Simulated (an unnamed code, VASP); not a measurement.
## Cross-check of CCl between VASP and the unnamed code

One calculation is typed for both programs; each brings its own data sets. How far apart do they land? The cell is taken from a series of runs on this material, whose earlier steps may have relaxed, scaled, displaced or heated it; both programs get it as it stands. Other levels of theory on this material are compared in a session of their own.

Main program and level: unnamed code; plane waves, with VASP 6.6.1 beside it; LDA.

### 1. Starting point

The cell holds 4 atoms: 2 C and 2 Cl. Its edges and angles: a = 2.843 Å, b = 2.843 Å, c = 31.831 Å, α = 90.0°, β = 90.0°, γ = 120.0°. Vacuum lies along c.

### 2. VASP: zone-centre phonons, LDA

Second derivatives magnify differences that forces hide, and they need a tight electronic threshold.

Lines of VASP's logs that name or quote its potential files are left out.

Contents of INCAR:

```
SYSTEM = CCl
PREC = Accurate
ENCUT = 600
EDIFF = 1E-08
NELM = 120
ISMEAR = 0
SIGMA = 0.01
LREAL = .FALSE.
ALGO = Normal
GGA = CA
NBANDS = 17
LORBIT = 11
LWAVE = .FALSE.
LCHARG = .FALSE.
ISIF = 2
LDIPOL = .TRUE.
IDIPOL = 3
DIPOL = 0.5 0.5 0.267
LVHAR = .TRUE.
IBRION = 8
LEPSILON = .TRUE.
LASPH = .TRUE.
GGA_COMPAT = .FALSE.
EFERMI = MIDGAP
NELMDL = -8
KPAR = 2
```

Contents of POSCAR:

```
CCl
1.0
    2.8432487974      0.0000032514      0.0000000000
   -1.4216272145      2.4623240621      0.0000000000
    0.0000000000      0.0000000000     31.8306043296
C Cl
2 2
Direct
    0.0000000000      0.0000000000      0.2594929784
    0.3333333333      0.6666666667      0.2750645759
    0.0000000000      0.0000000000      0.2049493311
    0.3333333333      0.6666666667      0.3296082231
```

Contents of KPOINTS:

```
Automatic mesh
0
Gamma
12 12 1
0 0 0
```

The projector-augmented-wave data sets are C and Cl (LDA family, release 64).

Command:

```bash
> mpirun -np 2 vasp_std
```

Numbers of over 12 decimals in the logs are rounded to 6 here.

Output:

```text
[banner, memory and clock lines left out]
running    2 mpi-ranks, on    1 nodes
 distrk:  each k-point on    1 cores,    2 groups
 distr:  one band on    1 cores,    1 groups

 POSCAR found type information on POSCAR C Cl
 POSCAR found :  2 types and       4 ions
 LDA part: xc-table for (Slater(with rela. corr.)+CA(PZ))
 , standard interpolation
 POSCAR, INCAR and KPOINTS ok, starting setup
 FFT: planning ... GRIDC
 FFT: planning ... GRID_SOFT
 FFT: planning ... GRID
 WAVECAR not read
 entering main loop
       N       E                     dE             d eps       ncg     rms          rms(c)
DAV:   1     0.216689088367E+03    0.21669E+03   -0.85452E+03   646   0.108E+03
DAV:   2     0.773622802918E+01   -0.20895E+03   -0.19431E+03  1071   0.203E+02
DAV:   3    -0.221869525047E+02   -0.29923E+02   -0.29778E+02   860   0.972E+01
DAV:   4    -0.227812436751E+02   -0.59429E+00   -0.59094E+00   947   0.168E+01
DAV:   5    -0.227949732837E+02   -0.13730E-01   -0.13713E-01   928   0.248E+00
DAV:   6    -0.227954587785E+02   -0.48549E-03   -0.48456E-03   962   0.423E-01
DAV:   7    -0.227954729517E+02   -0.14173E-04   -0.14172E-04   980   0.599E-02
DAV:   8    -0.227954733558E+02   -0.40410E-06   -0.40409E-06   988   0.901E-03    0.180E+01
DAV:   9    -0.224165815432E+02    0.37889E+00   -0.27457E-01   824   0.355E+00    0.102E+01
DAV:  10    -0.222788736124E+02    0.13771E+00   -0.35362E-01   935   0.359E+00    0.120E+00
DAV:  11    -0.222760455829E+02    0.28280E-02   -0.12083E-02   894   0.785E-01    0.393E-01
DAV:  12    -0.222753710099E+02    0.67457E-03   -0.25053E-03   968   0.330E-01    0.875E-02
DAV:  13    -0.222753016719E+02    0.69338E-04   -0.34148E-04   869   0.122E-01    0.406E-02
DAV:  14    -0.222754667168E+02   -0.16504E-03   -0.16893E-04   891   0.683E-02    0.257E-02
[...]
DAV:  22    -0.222768237811E+02   -0.76249E-05   -0.33164E-07   825   0.189E-03    0.253E-04
DAV:  23    -0.222768257353E+02   -0.19542E-05   -0.30709E-08   858   0.630E-04    0.225E-04
DAV:  24    -0.222768265539E+02   -0.81861E-06   -0.10289E-08   771   0.329E-04    0.132E-04
DAV:  25    -0.222768271379E+02   -0.58397E-06   -0.20843E-09   708   0.207E-04    0.155E-04
DAV:  26    -0.222768272754E+02   -0.13747E-06   -0.24338E-10   698   0.103E-04    0.667E-05
DAV:  27    -0.222768273325E+02   -0.57177E-07   -0.42855E-11   716   0.692E-05    0.215E-05
DAV:  28    -0.222768273481E+02   -0.15536E-07    0.14847E-10   709   0.389E-05    0.250E-05
DAV:  29    -0.222768273496E+02   -0.15420E-08    0.20829E-10   656   0.162E-05
   1 F= -.22276827E+02 E0= -.22276827E+02  d E =0.000000E+00
 Linear response reoptimize wavefunctions to high precision
DAV:   1    -0.222768273512E+02   -0.15430E-08    0.20614E-10   674   0.111E-05
DAV:   2    -0.222768273512E+02   -0.72760E-11    0.20888E-10   641   0.423E-06
 Linear response G [H, r] |phi>, progress :
  Direction:   1
       N       E                     dE             d eps       ncg     rms
RMM:   1    -0.954051226513E+02   -0.95405E+02   -0.25749E+01  1665   0.852E+01
RMM:   2    -0.708122458862E+02    0.24593E+02   -0.11664E+01  1130   0.228E+01
RMM:   3    -0.710311828725E+02   -0.21894E+00   -0.69855E-01  1205   0.416E+00
RMM:   4    -0.710445295787E+02   -0.13347E-01   -0.32674E-02  1227   0.894E-01
RMM:   5    -0.710454694642E+02   -0.93989E-03   -0.25775E-03  1243   0.220E-01
RMM:   6    -0.710455440519E+02   -0.74588E-04   -0.16894E-04  1256   0.586E-02
RMM:   7    -0.710455501572E+02   -0.61054E-05   -0.20524E-04  1267   0.167E-02
RMM:   8    -0.710455504625E+02   -0.30530E-06    0.11033E-05  1293   0.606E-03
RMM:   9    -0.710455505901E+02   -0.12763E-06   -0.15365E-04  1285   0.306E-03
RMM:  10    -0.710455503202E+02    0.26999E-06   -0.39113E-05  1242   0.243E-03
RMM:  11    -0.710455504683E+02   -0.14809E-06   -0.94397E-06  1117   0.229E-03
RMM:  12    -0.710455504892E+02   -0.20911E-07    0.28810E-05  1058   0.226E-03
RMM:  13    -0.710455505700E+02   -0.80885E-07   -0.48223E-05  1044   0.223E-03
 Linear response G [H, r] |phi>, progress :
  Direction:   2
       N       E                     dE             d eps       ncg     rms
RMM:   1    -0.108285578048E+03   -0.10829E+03   -0.16644E+02  1618   0.840E+01
RMM:   2    -0.880358009194E+02    0.20250E+02   -0.10044E+01  1113   0.211E+01
[...]
RMM:   3    -0.139591188309E+00    0.58882E+00   -0.78981E-01  1046   0.296E+00    0.804E-01
RMM:   4    -0.116919873572E+00    0.22671E-01   -0.31479E-02  1117   0.839E-01    0.517E-01
RMM:   5    -0.102814955451E+00    0.14105E-01   -0.85927E-03  1169   0.487E-01    0.250E-01
RMM:   6    -0.972376174855E-01    0.55773E-02   -0.21810E-03  1193   0.217E-01    0.137E-01
RMM:   7    -0.939527523343E-01    0.32849E-02   -0.10226E-03  1182   0.157E-01    0.396E-02
RMM:   8    -0.929518747566E-01    0.10009E-02   -0.16891E-04  1205   0.552E-02    0.171E-02
RMM:   9    -0.919549516430E-01    0.99692E-03   -0.29437E-04  1192   0.513E-02    0.714E-03
RMM:  10    -0.912976893385E-01    0.65726E-03   -0.39330E-04  1274   0.360E-02    0.753E-03
RMM:  11    -0.910778620621E-01    0.21983E-03   -0.55041E-04  1257   0.154E-02    0.361E-03
RMM:  12    -0.910300301870E-01    0.47832E-04   -0.15160E-03  1276   0.121E-02    0.139E-03
RMM:  13    -0.910840312541E-01   -0.54001E-04   -0.11313E-03  1274   0.445E-03    0.863E-04
[...]
first order change of Fermi-energy  -0.60103E+00
 force on displaced ion       1 direction 1 : -13.215   0.002   0.000
 Born effective charge ion    1 direction 1 :   0.152  -0.000   0.000
 Linear response progress:
  Degree of freedom:   2/  4
       N       E                     dE             d eps       ncg     rms          rms(c)
RMM:   1    -0.145449155720E+00   -0.14545E+00    0.77543E-02  1624   0.235E+00
RMM:   2    -0.131886373613E+00    0.13563E-01   -0.90526E-03  1126   0.620E-01    0.577E-01
RMM:   3    -0.127460098936E+00    0.44263E-02   -0.62791E-03  1169   0.306E-01    0.212E-01
RMM:   4    -0.127295727001E+00    0.16437E-03   -0.48215E-04  1177   0.114E-01    0.882E-02
RMM:   5    -0.127333111230E+00   -0.37384E-04   -0.12007E-04  1180   0.602E-02    0.338E-02
RMM:   6    -0.127413332638E+00   -0.80221E-04   -0.14193E-05  1187   0.198E-02    0.966E-03
RMM:   7    -0.127429193550E+00   -0.15861E-04   -0.14123E-06  1170   0.678E-03    0.247E-03
RMM:   8    -0.127438467707E+00   -0.92742E-05   -0.35434E-07  1212   0.307E-03    0.127E-03
RMM:   9    -0.127467834101E+00   -0.29366E-04   -0.21600E-06  1203   0.534E-03    0.676E-04
RMM:  10    -0.127478465004E+00   -0.10631E-04   -0.53686E-07  1279   0.227E-03    0.400E-04
RMM:  11    -0.127484222222E+00   -0.57572E-05    0.23019E-06  1251   0.133E-03    0.210E-04
RMM:  12    -0.127486301490E+00   -0.20793E-05    0.30395E-06  1280   0.887E-04    0.106E-04
RMM:  13    -0.127487834203E+00   -0.15327E-05    0.21526E-06  1286   0.601E-04    0.599E-05
RMM:  14    -0.127488187271E+00   -0.35307E-06    0.13727E-06  1279   0.284E-04    0.355E-05
RMM:  15    -0.127488053384E+00    0.13389E-06    0.41717E-07  1281   0.153E-04    0.180E-05
RMM:  16    -0.127487768978E+00    0.28441E-06    0.30568E-07  1280   0.103E-04    0.941E-06
RMM:  17    -0.127487389914E+00    0.37906E-06    0.20070E-07  1291   0.101E-04    0.436E-06
RMM:  18    -0.127487242858E+00    0.14706E-06    0.14895E-07  1272   0.555E-05    0.281E-06
RMM:  19    -0.127487128006E+00    0.11485E-06    0.47931E-08  1240   0.478E-05    0.133E-06
RMM:  20    -0.127487072838E+00    0.55168E-07    0.23396E-08  1235   0.418E-05    0.645E-07
RMM:  21    -0.127487051190E+00    0.21648E-07   -0.17780E-08  1207   0.353E-05    0.656E-07
RMM:  22    -0.127487040146E+00    0.11045E-07    0.18572E-08  1236   0.345E-05    0.377E-07
RMM:  23    -0.127487042638E+00   -0.24924E-08    0.13038E-08  1202   0.331E-05    0.292E-07
 first order change of Fermi-energy  -0.36943E+01
 force on displaced ion       1 direction 3 :  -0.000   0.000 -28.719
 Born effective charge ion    1 direction 3 :  -0.000   0.000   0.874
 Linear response progress:
  Degree of freedom:   3/  4
       N       E                     dE             d eps       ncg     rms          rms(c)
RMM:   1    -0.166117690379E+00   -0.16612E+00   -0.91394E-02  5798   0.261E+00
RMM:   2    -0.162234323365E+00    0.38834E-02   -0.59262E-03  4182   0.405E-01    0.127E-01
RMM:   3    -0.162497034501E+00   -0.26271E-03   -0.21323E-04  4261   0.784E-02    0.756E-02
RMM:   4    -0.162946680863E+00   -0.44965E-03   -0.64889E-05  4291   0.503E-02    0.767E-03
RMM:   5    -0.162928117895E+00    0.18563E-04   -0.43678E-06  4617   0.107E-02    0.437E-03
RMM:   6    -0.162940073463E+00   -0.11956E-04    0.47158E-07  4495   0.283E-03    0.784E-04
RMM:   7    -0.162938996180E+00    0.10773E-05   -0.18094E-06  4749   0.867E-04    0.211E-04
RMM:   8    -0.162941160402E+00   -0.21642E-05    0.15775E-06  4553   0.325E-04    0.477E-05
RMM:   9    -0.162940548480E+00    0.61192E-06    0.13113E-06  4753   0.121E-04    0.163E-05
RMM:  10    -0.162940507274E+00    0.41207E-07   -0.20241E-07  4828   0.736E-05    0.481E-06
RMM:  11    -0.162940497896E+00    0.93771E-08    0.15998E-07  4755   0.602E-05    0.269E-06
RMM:  12    -0.162940495350E+00    0.25468E-08    0.75919E-08  4636   0.575E-05    0.646E-07
 first order change of Fermi-energy   0.11541E+00
 force on displaced ion       3 direction 1 :  -1.234  -0.000  -0.000
 Born effective charge ion    3 direction 1 :  -0.152  -0.000   0.000
 Linear response progress:
  Degree of freedom:   4/  4
       N       E                     dE             d eps       ncg     rms          rms(c)
RMM:   1    -0.329580655854E+00   -0.32958E+00    0.21011E-01  1874   0.387E+00
RMM:   2    -0.265129625265E+00    0.64451E-01   -0.36644E-02  1150   0.124E+00    0.469E-01
RMM:   3    -0.261523908837E+00    0.36057E-02   -0.59883E-03  1152   0.359E-01    0.244E-01
RMM:   4    -0.261989280676E+00   -0.46537E-03   -0.54579E-04  1176   0.122E-01    0.114E-01
RMM:   5    -0.262447441679E+00   -0.45816E-03   -0.11103E-04  1190   0.597E-02    0.240E-02
RMM:   6    -0.262571565722E+00   -0.12412E-03   -0.93433E-06  1182   0.157E-02    0.101E-02
RMM:   7    -0.262674140471E+00   -0.10257E-03   -0.33448E-06  1172   0.844E-03    0.377E-03
RMM:   8    -0.262790892619E+00   -0.11675E-03   -0.20668E-06  1192   0.591E-03    0.199E-03
RMM:   9    -0.262883165779E+00   -0.92273E-04   -0.22584E-06  1243   0.534E-03    0.111E-03
RMM:  10    -0.262975081828E+00   -0.91916E-04   -0.30428E-06  1249   0.543E-03    0.540E-04
RMM:  11    -0.263002101647E+00   -0.27020E-04   -0.29315E-06  1281   0.254E-03    0.401E-04
RMM:  12    -0.263008203316E+00   -0.61017E-05   -0.21738E-06  1249   0.110E-03    0.217E-04
RMM:  13    -0.263012169754E+00   -0.39664E-05    0.38935E-06  1289   0.758E-04    0.963E-05
RMM:  14    -0.263014760837E+00   -0.25911E-05    0.18221E-06  1291   0.547E-04    0.876E-05
[...]
RMM:  20    -0.263008800835E+00    0.17663E-06    0.36748E-08  1276   0.779E-05    0.178E-06
RMM:  21    -0.263008811960E+00   -0.11125E-07   -0.11233E-07  1228   0.686E-05    0.121E-06
RMM:  22    -0.263008826667E+00   -0.14707E-07   -0.98562E-08  1221   0.661E-05    0.390E-07
RMM:  23    -0.263008832708E+00   -0.60412E-08   -0.16648E-07  1234   0.658E-05    0.277E-07
RMM:  24    -0.263008846334E+00   -0.13626E-07   -0.21037E-07  1181   0.649E-05    0.235E-07
RMM:  25    -0.263008869513E+00   -0.23179E-07   -0.12480E-07  1259   0.650E-05    0.149E-07
RMM:  26    -0.263008875623E+00   -0.61098E-08   -0.18683E-07  1169   0.645E-05    0.103E-07
RMM:  27    -0.263008882567E+00   -0.69443E-08   -0.17911E-07  1216   0.645E-05    0.895E-08
 first order change of Fermi-energy   0.26904E+01
 force on displaced ion       3 direction 3 :   0.000  -0.000 -37.088
 Born effective charge ion    3 direction 3 :   0.000  -0.000   1.012
 Born effective charges drift removed
 Linear response finished
```

### Rerun: the dipole correction in a response run

The input of VASP's phonon run in step 2 combines linear response (IBRION = 8) with the dipole correction (LDIPOL). VASP doesn't warn of that, but in this version the combination can spoil the modes that move atoms along the normal. The modes show it: a free slab can be moved in any direction at no cost, so three of them must be zero, yet only two lie within 10 cm⁻¹ of zero.

The rerun leaves the dipole correction out. Changes to INCAR:

```diff
-LDIPOL = .TRUE.
-IDIPOL = 3
-DIPOL = 0.5 0.5 0.267
-LVHAR = .TRUE.
-KPAR = 2
+KPAR = 8
```

KPAR shares the k points among the ranks. Before and after:

| run | LDIPOL |
| --- | --- |
| first run | on |
| rerun | off |
| finite displacements | on |

The modes in cm⁻¹, with imaginary ones negative and each column sorted, so that a row need not be the same vibration throughout:

| no. | first run | rerun | finite displacements |
| --- | --- | --- | --- |
| 1 | -331.3 | -0.4 | -0.5 |
| 2 | -0.6 | -0.4 | -0.5 |
| 3 | -0.6 | -0.2 | -0.1 |
| 4 | 99.5 | 99.5 | 99.9 |
| 5 | 99.5 | 99.5 | 99.9 |
| 6 | 137.4 | 137.2 | 138.1 |
| 7 | 137.4 | 137.2 | 138.1 |
| 8 | 410.7 | 411.8 | 412.1 |
| 9 | 767.1 | 767.1 | 766.7 |
| 10 | 767.1 | 767.1 | 766.7 |
| 11 | 831.7 | 848.6 | 850.3 |
| 12 | 1057.7 | 1057.5 | 1057.6 |

Finite displacements (IBRION = 6) are an independent check, and do work with the dipole correction. Row by row, the rerun and that check differ by at most 1.7 cm⁻¹. The first run was on 2 MPI ranks of AMD EPYC 7R43 (Zen 3), shared host. The new runs used another build of VASP 6.6.1, on 8 MPI ranks of AMD EPYC (Zen 4) in a virtual machine, shared host.

Row by row, the first run and the rerun differ most at no. 1 (-331.3 against -0.4 cm⁻¹) and no. 11 (831.7 against 848.6 cm⁻¹). These values supersede the first ones. Other numbers and conclusions above still rest on the first settings, and may be off too.

(Part 1 of 3 ends here.)

[Lines on the potential files, build, host, timing and source positions are cut from VASP's logs without a mark.]

[Logs are printed without paths, hosts, clocks, repeated set-up lines and the standing remarks that a program may print on its own settings, such as how far it seeks lower states.]

[Hosts, paths, dates, database ids (printed as entryN), source tags and the programs' standing remarks are cut or masked in the printed files.]

[VASP runs that did not converge can be left out without a line of their own.]
